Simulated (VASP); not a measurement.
# Quasiparticle energies of C (Diamond) in VASP, part 5 of 7

Wanted: how far GW moves the Kohn-Sham levels of C (Diamond). The cell has space group Fd-3m. The start is a cell from a database of measured crystal structures.

VASP 6.6.1, plane waves and PAW; the level of theory is named at each step.

So far, quasiparticle gap on the mesh (eV): step 4 (evGW0) 5.56.

### 5. evGW (continued)

Level of this step: evGW on LDA; plane waves and PAW (C_GW) (VASP).

OUTCAR, selected parts (step 5):

```text
   NELECT =       8.0000    total number of electrons

 E-fermi :  11.8104

 QP shifts <psi_nk| G(iteration)W_0 |psi_nk>: iteration 2
 k-point   1 :       0.0000    0.0000    0.0000
  band No. old QP-enery  QP-energies   sigma(KS)   T+V_ion+V_H  V^pw_x(r,r')   Z            occupation Imag(sigma)
      1     -13.1759     -13.8090     -17.2200       3.2231     -25.3285       0.7711       2.0000       1.2036
      2       9.3059       9.1908     -17.5777      26.7470     -19.0633       0.8428       2.0000       0.0654
      3       9.3059       9.1908     -17.5777      26.7470     -19.0633       0.8428       2.0000       0.0654
      4       9.3059       9.1908     -17.5777      26.7470     -19.0633       0.8428       2.0000       0.0654
      5      16.5997      16.8539     -14.1882      31.0906      -9.3898       0.8395       0.0000      -0.0897
      6      16.5997      16.8539     -14.1882      31.0906      -9.3898       0.8395       0.0000      -0.0897
      7      16.5997      16.8539     -14.1882      31.0906      -9.3898       0.8395       0.0000      -0.0897
      8      24.2134      24.6624     -14.7979      39.5774      -7.7007       0.7932       0.0000      -0.1978
    ...

 k-point   2 :       0.1250    0.0000    0.0000
  band No. old QP-enery  QP-energies   sigma(KS)   T+V_ion+V_H  V^pw_x(r,r')   Z            occupation Imag(sigma)
      1     -12.7250     -13.3502     -17.2203       3.6850     -25.2189       0.7716       2.0000       1.1488
      2       6.7245       6.5536     -17.2775      23.7976     -19.3595       0.8356       2.0000       0.0818
      3       8.6244       8.4964     -17.4649      25.9371     -19.0971       0.8415       2.0000       0.0689
      4       8.6244       8.4964     -17.4649      25.9371     -19.0971       0.8415       2.0000       0.0689
      5      17.4989      17.7729     -14.2873      32.1137      -9.2656       0.8364       0.0000      -0.0961
      6      17.4989      17.7729     -14.2873      32.1137      -9.2656       0.8364       0.0000      -0.0961
      7      17.8517      18.1256     -14.4078      32.5872      -9.3708       0.8359       0.0000      -0.0972
      8      24.6203      25.0814     -14.6222      39.8240      -7.4459       0.7930       0.0000      -0.2060
    ...

 QP shifts <psi_nk| G(iteration)W_0 |psi_nk>: iteration 3
 k-point   1 :       0.0000    0.0000    0.0000
  band No. old QP-enery  QP-energies   sigma(KS)   T+V_ion+V_H  V^pw_x(r,r')   Z            occupation Imag(sigma)
      1     -13.8090     -14.0153     -17.2983       3.2231     -25.3285       0.7749       2.0000       1.1571
      2       9.1908       9.1610     -17.5914      26.7470     -19.0633       0.8468       2.0000       0.0634
      3       9.1908       9.1610     -17.5914      26.7470     -19.0633       0.8468       2.0000       0.0634
      4       9.1908       9.1610     -17.5914      26.7470     -19.0633       0.8468       2.0000       0.0634
      5      16.8539      16.9122     -14.1676      31.0906      -9.3898       0.8437       0.0000      -0.0872
      6      16.8539      16.9122     -14.1676      31.0906      -9.3898       0.8437       0.0000      -0.0872
      7      16.8539      16.9122     -14.1676      31.0906      -9.3898       0.8437       0.0000      -0.0872
      8      24.6624      24.7895     -14.7559      39.5774      -7.7007       0.7985       0.0000      -0.1905
    ...

 QP shifts <psi_nk| G(iteration)W_0 |psi_nk>: iteration 4
 k-point   1 :       0.0000    0.0000    0.0000
  band No. old QP-enery  QP-energies   sigma(KS)   T+V_ion+V_H  V^pw_x(r,r')   Z            occupation Imag(sigma)
      1     -14.0153     -14.0750     -17.3153       3.2231     -25.3285       0.7759       2.0000       1.1505
      2       9.1610       9.1534     -17.5950      26.7470     -19.0633       0.8478       2.0000       0.0629
      3       9.1610       9.1534     -17.5950      26.7470     -19.0633       0.8478       2.0000       0.0629
      4       9.1610       9.1534     -17.5950      26.7470     -19.0633       0.8478       2.0000       0.0629
      5      16.9122      16.9268     -14.1612      31.0906      -9.3898       0.8448       0.0000      -0.0866
      6      16.9122      16.9268     -14.1612      31.0906      -9.3898       0.8448       0.0000      -0.0866
      7      16.9122      16.9268     -14.1612      31.0906      -9.3898       0.8448       0.0000      -0.0866
      8      24.7895      24.8227     -14.7464      39.5774      -7.7007       0.7999       0.0000      -0.1890
    ...

[... 17 parts as in an earlier step ...]

[... 21 further parts left out ...]
```

Numbers from this step:

```yaml
quasiparticle_gap_on_the_mesh: 5.801 eV
smallest_direct_quasiparticle_gap_on_the_mesh: 7.773 eV
```

QP gap by iteration, by row:

| iteration | gap (eV) | direct gap (eV) |
| --- | --- | --- |
| 1 | 5.383 | 7.294 |
| 2 | 5.701 | 7.663 |
| 3 | 5.781 | 7.751 |
| 4 | 5.801 | 7.773 |

GW takes the gap from 4.103 to 5.801 eV. That is +245 meV against evGW0 on LDA. The last pass still moved it by +20 meV. The value holds for 64 bands, ENCUTGW = 180 eV and this mesh, and isn't shown to be converged in them.

### 6. QPGW0

This step: QPGW0 on LDA; plane waves and PAW (C_GW) (VASP 6.6.1).

Here the orbitals are updated too, by diagonalising a Hermitian self-energy in the bands up to NBANDSGW.

INCAR

```
SYSTEM = C
PREC = Accurate
ENCUT = 440
ISMEAR = 0
SIGMA = 0.01
LREAL = .FALSE.
GGA = CA
NBANDS = 64
ALGO = QPGW0
NELMGW = 4
ENCUTGW = 180
NOMEGA = 48
PRECFOCK = Fast
NBANDSGW = 20
LWAVE = .FALSE.
LCHARG = .FALSE.
```

POSCAR

```
C
1.0
    0.0000000000      1.7833700000      1.7833700000
    1.7833700000      0.0000000000      1.7833700000
    1.7833700000      1.7833700000      0.0000000000
C
2
Direct
    0.7500000000      0.7500000000      0.7500000000
    0.5000000000      0.5000000000      0.5000000000
```

KPOINTS

```
Automatic mesh
0
Gamma
8 8 8
0 0 0
```

PAW data sets: C_GW (LDA family, release 64).

Command:

```bash
$ mpirun -np 4 vasp_std
```

Log:

```text
[banner, memory and clock lines left out]
running    4 mpi-ranks, on    1 nodes
 distrk:  each k-point on    4 cores,    1 groups
 distr:  one band on    1 cores,    4 groups

 POSCAR found type information on POSCAR C
 POSCAR found :  1 types and       2 ions
 [... a notice as in an earlier step ...]

 LDA part: xc-table for (Slater(with rela. corr.)+CA(PZ))
 , standard interpolation
 found WAVECAR, reading the header
 POSCAR, INCAR and KPOINTS ok, starting setup
 FFT: planning ... GRIDC
 FFT: planning ... GRID_SOFT
 FFT: planning ... GRID
 reading WAVECAR
 the WAVECAR file was read successfully
 initial charge from wavefunction
 available memory per node:    170.28 GB, setting MAXMEM to    174364

 The Fermi energy was updated, please check that it is located mid-gap
 values below the HOMO (VB) or above the LUMO (CB) will cause erroneous energies
 E-fermi :  11.8104

 calculate exact exchange contribution
 the WAVEDER file was read successfully
energies w=
    0.000    0.000    1.215    0.000    2.425    0.000    3.626    0.000
    4.812    0.000    5.982    0.000    7.133    0.000    8.263    0.000
    9.372    0.000   10.461    0.000   11.530    0.000   12.582    0.000
   13.618    0.000   14.643    0.000   15.658    0.000   16.667    0.000
   17.675    0.000   18.685    0.000   19.701    0.000   20.729    0.000
   21.773    0.000   22.839    0.000   23.933    0.000   25.063    0.000
   26.236    0.000   27.462    0.000   28.749    0.000   30.112    0.000
   31.563    0.000   33.122    0.000   34.807    0.000   36.645    0.000
   38.667    0.000   40.912    0.000   43.434    0.000   46.295    0.000
   49.583    0.000   53.415    0.000   57.952    0.000   63.421    0.000
   70.155    0.000   78.661    0.000   89.749    0.000  104.798    0.000
  126.366    0.000  159.778    0.000  218.280    0.000  346.469    0.000
 responsefunction array rank=      72
 LDA part: xc-table for (Slater(with rela. corr.)+CA(PZ))
 , standard interpolation

 min. memory requirement per mpi rank    332.8 MB, per node   1331.3 MB

 allocating  12 responsefunctions rank=    72
 shmem allocating  48 responsefunctions rank=    72
 response function shared by NCSHMEM nodes    1
 Doing           12  frequencies on each core in blocks of           48
NQ=   1    0.0000    0.0000    0.0000,
|.........|.........|.........|.........|.........|.........|.........|.........
 performed        320000 updates of chi_q(r,r)
 total number of BLAS operations          8.91 Gflops
NQ=   2    0.1250    0.0000    0.0000,
|.........|.........|.........|.........|.........|.........|.........|.........
 performed        995000 updates of chi_q(r,r)
 total number of BLAS operations         29.69 Gflops
NQ=   3    0.2500    0.0000    0.0000,
|.........|.........|.........|.........|.........|.........|.........|.........
 performed       1670000 updates of chi_q(r,r)
 total number of BLAS operations         50.48 Gflops
NQ=   4    0.3750    0.0000    0.0000,
|.........|.........|.........|.........|.........|.........|.........|.........
 performed       2345000 updates of chi_q(r,r)
 total number of BLAS operations         72.62 Gflops
NQ=   5    0.5000    0.0000    0.0000,
|.........|.........|.........|.........|.........|.........|.........|.........
 performed       2877000 updates of chi_q(r,r)
 total number of BLAS operations         93.50 Gflops
NQ=   6    0.1250    0.1250    0.0000,
|.........|.........|.........|.........|.........|.........|.........|.........
 performed       3532000 updates of chi_q(r,r)
 total number of BLAS operations        112.37 Gflops
NQ=   7    0.2500    0.1250    0.0000,
|.........|.........|.........|.........|.........|.........|.........|.........
 performed       4730000 updates of chi_q(r,r)
 total number of BLAS operations        149.22 Gflops
NQ=   8    0.3750    0.1250    0.0000,
|.........|.........|.........|.........|.........|.........|.........|.........
 performed       5928000 updates of chi_q(r,r)
 total number of BLAS operations        186.06 Gflops
NQ=   9    0.5000    0.1250    0.0000,
|.........|.........|.........|.........|.........|.........|.........|.........
 performed       7126000 updates of chi_q(r,r)
 total number of BLAS operations        226.55 Gflops
NQ=  10   -0.3750    0.1250    0.0000,
|.........|.........|.........|.........|.........|.........|.........|.........
 performed       8324000 updates of chi_q(r,r)
 total number of BLAS operations        265.81 Gflops
NQ=  11   -0.2500    0.1250    0.0000,
|.........|.........|.........|.........|.........|.........|.........|.........
 performed       9522000 updates of chi_q(r,r)
 total number of BLAS operations        302.66 Gflops
NQ=  12   -0.1250    0.1250    0.0000,
|.........|.........|.........|.........|.........|.........|.........|.........
 performed      10474000 updates of chi_q(r,r)
 total number of BLAS operations        331.00 Gflops
NQ=  13    0.2500    0.2500    0.0000,
|.........|.........|.........|.........|.........|.........|.........|.........
 performed      11129000 updates of chi_q(r,r)
 total number of BLAS operations        349.88 Gflops
NQ=  14    0.3750    0.2500    0.0000,
|.........|.........|.........|.........|.........|.........|.........|.........
 performed      12327000 updates of chi_q(r,r)
 total number of BLAS operations        389.14 Gflops
NQ=  15    0.5000    0.2500    0.0000,
|.........|.........|.........|.........|.........|.........|.........|.........
 performed      13525000 updates of chi_q(r,r)
 total number of BLAS operations        427.18 Gflops
NQ=  16   -0.3750    0.2500    0.0000,
|.........|.........|.........|.........|.........|.........|.........|.........
 performed      14723000 updates of chi_q(r,r)
 total number of BLAS operations        462.84 Gflops
NQ=  17   -0.2500    0.2500    0.0000,
|.........|.........|.........|.........|.........|.........|.........|.........
 performed      15675000 updates of chi_q(r,r)
 total number of BLAS operations        489.36 Gflops
NQ=  18    0.3750    0.3750    0.0000,
|.........|.........|.........|.........|.........|.........|.........|.........
 performed      16330000 updates of chi_q(r,r)
 total number of BLAS operations        510.84 Gflops
NQ=  19    0.5000    0.3750    0.0000,
|.........|.........|.........|.........|.........|.........|.........|.........
 performed      17528000 updates of chi_q(r,r)
 total number of BLAS operations        547.68 Gflops
NQ=  20   -0.3750    0.3750    0.0000,
|.........|.........|.........|.........|.........|.........|.........|.........
 performed      18480000 updates of chi_q(r,r)
 total number of BLAS operations        581.88 Gflops
[...]
NQ=          24  operations           2
 NQ=          25  operations           2
 NQ=          26  operations           1
 NQ=          27  operations           2
 NQ=          28  operations           4
 NQ=          29  operations           8
 allocating  12 responsefunctions rank=    72
 shmem allocating  48 responsefunctions rank=    72
 response function shared by NCSHMEM nodes    1
 Doing           12  frequencies on each core in blocks of           48
NQ=   1    0.0000    0.0000    0.0000,
|.........|.........|.........|.........|.........|.........|.........|.........
 performed        320000 updates of chi_q(r,r)
[... 19 lines left out ...]
 performed       3532000 updates of chi_q(r,r)
 total number of BLAS operations        112.37 Gflops
NQ=   7    0.2500    0.1250    0.0000,
[... 3 lines left out ...]
NQ=   8    0.3750    0.1250    0.0000,
|.........|.........|.........|.........|.........|.........|.........|.........
 performed       5928000 updates of chi_q(r,r)
 total number of BLAS operations        186.06 Gflops
NQ=   9    0.5000    0.1250    0.0000,
|.........|.........|.........|.........|.........|.........|.........|.........
 performed       7126000 updates of chi_q(r,r)
 total number of BLAS operations        226.55 Gflops
NQ=  10   -0.3750    0.1250    0.0000,
|.........|.........|.........|.........|.........|.........|.........|.........
 performed       8324000 updates of chi_q(r,r)
 total number of BLAS operations        265.81 Gflops
NQ=  11   -0.2500    0.1250    0.0000,
|.........|.........|.........|.........|.........|.........|.........|.........
 performed       9522000 updates of chi_q(r,r)
 total number of BLAS operations        302.66 Gflops
NQ=  12   -0.1250    0.1250    0.0000,
|.........|.........|.........|.........|.........|.........|.........|.........
 performed      10474000 updates of chi_q(r,r)
 total number of BLAS operations        331.00 Gflops
NQ=  13    0.2500    0.2500    0.0000,
|.........|.........|.........|.........|.........|.........|.........|.........
 performed      11129000 updates of chi_q(r,r)
 total number of BLAS operations        349.88 Gflops
NQ=  14    0.3750    0.2500    0.0000,
|.........|.........|.........|.........|.........|.........|.........|.........
 performed      12327000 updates of chi_q(r,r)
 total number of BLAS operations        389.14 Gflops
NQ=  15    0.5000    0.2500    0.0000,
|.........|.........|.........|.........|.........|.........|.........|.........
 performed      13525000 updates of chi_q(r,r)
 total number of BLAS operations        427.18 Gflops
NQ=  16   -0.3750    0.2500    0.0000,
|.........|.........|.........|.........|.........|.........|.........|.........
 performed      14723000 updates of chi_q(r,r)
 total number of BLAS operations        462.84 Gflops
NQ=  17   -0.2500    0.2500    0.0000,
|.........|.........|.........|.........|.........|.........|.........|.........
 performed      15675000 updates of chi_q(r,r)
 total number of BLAS operations        489.36 Gflops
NQ=  18    0.3750    0.3750    0.0000,
|.........|.........|.........|.........|.........|.........|.........|.........
 performed      16330000 updates of chi_q(r,r)
 total number of BLAS operations        510.84 Gflops
NQ=  19    0.5000    0.3750    0.0000,
|.........|.........|.........|.........|.........|.........|.........|.........
 performed      17528000 updates of chi_q(r,r)
 total number of BLAS operations        547.68 Gflops
NQ=  20   -0.3750    0.3750    0.0000,
|.........|.........|.........|.........|.........|.........|.........|.........
 performed      18480000 updates of chi_q(r,r)
 total number of BLAS operations        581.88 Gflops
NQ=  21    0.5000    0.5000    0.0000,
|.........|.........|.........|.........|.........|.........|.........|.........
 performed      18943000 updates of chi_q(r,r)
 total number of BLAS operations        597.06 Gflops
NQ=  22    0.3750    0.2500    0.1250,
|.........|.........|.........|.........|.........|.........|.........|.........
 performed      20284000 updates of chi_q(r,r)
 total number of BLAS operations        637.00 Gflops
NQ=  23    0.5000    0.2500    0.1250,
|.........|.........|.........|.........|.........|.........|.........|.........
 performed      21840000 updates of chi_q(r,r)
 total number of BLAS operations        684.86 Gflops
NQ=  24   -0.3750    0.2500    0.1250,
|.........|.........|.........|.........|.........|.........|.........|.........
 performed      23089000 updates of chi_q(r,r)
 total number of BLAS operations        723.28 Gflops
NQ=  25    0.5000    0.3750    0.1250,
|.........|.........|.........|.........|.........|.........|.........|.........
 performed      24430000 updates of chi_q(r,r)
 total number of BLAS operations        764.53 Gflops
NQ=  26   -0.3750    0.3750    0.1250,
|.........|.........|.........|.........|.........|.........|.........|.........
 performed      25986000 updates of chi_q(r,r)
 total number of BLAS operations        812.40 Gflops
NQ=  27   -0.2500    0.3750    0.1250,
|.........|.........|.........|.........|.........|.........|.........|.........
 performed      27235000 updates of chi_q(r,r)
 total number of BLAS operations        849.58 Gflops
NQ=  28   -0.3750    0.5000    0.1250,
|.........|.........|.........|.........|.........|.........|.........|.........
 performed      28189000 updates of chi_q(r,r)
 total number of BLAS operations        878.95 Gflops
NQ=  29   -0.2500    0.5000    0.2500,
|.........|.........|.........|.........|.........|.........|.........|.........
 performed      28834000 updates of chi_q(r,r)
 total number of BLAS operations        895.13 Gflops
 resolving degeneracies of screened two electron integrals

 QP shifts <psi_nk| G(iteration)W_0 |psi_nk>: iteration 4
 NQ=           1  operations          48
 NQ=           2  operations           6
 NQ=           3  operations           6
 NQ=           4  operations           6
 NQ=           5  operations          12
 NQ=           6  operations           8
 NQ=           7  operations           2
 NQ=           8  operations           2
 NQ=           9  operations           2
 NQ=          10  operations           2
 NQ=          11  operations           2
 NQ=          12  operations           4
 NQ=          13  operations           8
 NQ=          14  operations           2
 NQ=          15  operations           2
 NQ=          16  operations           2
 NQ=          17  operations           4
 NQ=          18  operations           8
 NQ=          19  operations           2
 NQ=          20  operations           4
 NQ=          21  operations          16
 NQ=          22  operations           2
 NQ=          23  operations           1
 NQ=          24  operations           2
 NQ=          25  operations           2
 NQ=          26  operations           1
 NQ=          27  operations           2
 NQ=          28  operations           4
 NQ=          29  operations           8
 entering main loop
```

Wall time 33 min (4 MPI ranks of AMD EPYC 7R43, shared host); peak memory 1.2 GiB.

### A fault in the set-up: too few frequencies

The main run discussed here is shown in an earlier part, not in this one.

The frequency grid of the run of evGW0 on LDA for C with 64 bands and a gap of 5.556 eV drew no warning, which doesn't mean that it is fine enough. With NOMEGA = 48 and the range left to VASP, the grid reaches 346 eV, and near 10 eV its points lie 1.09 eV apart. A coarse grid also brings a wide broadening, because the default CSHIFT goes as OMEGAMAX/NOMEGA, and that shifts the quasiparticle levels.

The cure is more frequencies, with the end of the grid's dense part (OMEGAMAX) set by hand. CSHIFT is fixed as well, or the broadening would change with every grid. After a fresh ground state and empty bands, the GW step runs with these changes:

```diff
-NOMEGA = 48
+NOMEGA = 384
+MAXMEM = 1400
+OMEGAMAX = 30
+CSHIFT = 0.2
```

MAXMEM only caps each rank's memory. The series that tests it:

| run | NOMEGA | OMEGAMAX (eV) | CSHIFT (eV) | spacing near 10 eV (eV) | gap (eV) | wall time |
| --- | --- | --- | --- | --- | --- | --- |
| first run | 48 | default | default | 1.09 | 5.556 | 7.6 min |
| the same again | 48 | default | default | 1.09 | 5.557 | 5.4 min |
| test | 192 | 30 | 0.4 | 0.31 | 5.547 | 5.6 min |
| test | 192 | 30 | 0.2 | 0.31 | 5.539 | 5.4 min |
| rerun | 384 | 30 | 0.2 | 0.15 | 5.540 | 5.8 min |

Doubling the grid from 192 to 384 points moves the gap by under 1 meV. Halving the broadening from 0.4 to 0.2 eV moves it by 8 meV. That leaves about 0.02 eV of doubt from the frequency integration. The first run was on 4 MPI ranks of AMD EPYC 7R43 (Zen 3), shared host. The new runs used another build of VASP 6.6.1, on 8 MPI ranks of AMD EPYC (Zen 3) in a virtual machine, shared host.

Each of these GW runs was repeated in this way:

| run | first gap (eV) | rerun (eV) | change (eV) | direct gap (eV) | NOMEGA | last doubling (eV) | wall time, on various hosts |
| --- | --- | --- | --- | --- | --- | --- | --- |
| evGW0 on LDA | 5.556 | 5.540 | -0.017 | 7.511 → 7.497 | 48 → 384 | 0.000 | 7.6 min (4 ranks) → 5.8 min (8 ranks) |
| evGW on LDA | 5.801 | 5.791 | -0.010 | 7.773 → 7.765 | 48 → 384 | 0.000 | 8.3 min (4 ranks) → 5.9 min (8 ranks) |
| QPGW0 on LDA (step 6) | 5.568 | 5.502 | -0.065 | 7.483 → 7.338 | 48 → 384 | -0.003 | 33 min (4 ranks) → 18 min (4 ranks) |

The gaps move by -0.065 to -0.010 eV. The reruns' values replace the first ones, but for the doubts below. Any other number above that rests on the quasiparticle levels is still that of the coarse grid. Convergence in the bands, the response cutoff and the k mesh is a separate matter, which this test doesn't settle.

- QPGW0 on LDA (step 6). Iterated levels are sensitive to grid and broadening: over the finer runs of its series the gap ranges from 5.48 to 5.54 eV and the direct gap from 7.13 to 7.41 eV, so the rerun's is at least that uncertain.

[end of part 5 of 7]

[Lines on the potential files, build, host, timing and source positions are cut from VASP's logs without a mark.]

[Logs are printed without paths, hosts, clocks, repeated set-up lines and the standing remarks that a program may print on its own settings, such as how far it seeks lower states.]

[Hosts, paths, dates, database ids (printed as entryN), source tags and the programs' standing remarks are cut or masked in the printed files.]

[Pressures printed for these runs are not shown converged in the cutoff: they can be off by several GPa and have the wrong sign.]

[In band tables of VASP the shares of atoms and orbitals are scaled to a sum of 1 inside the atoms' spheres.]
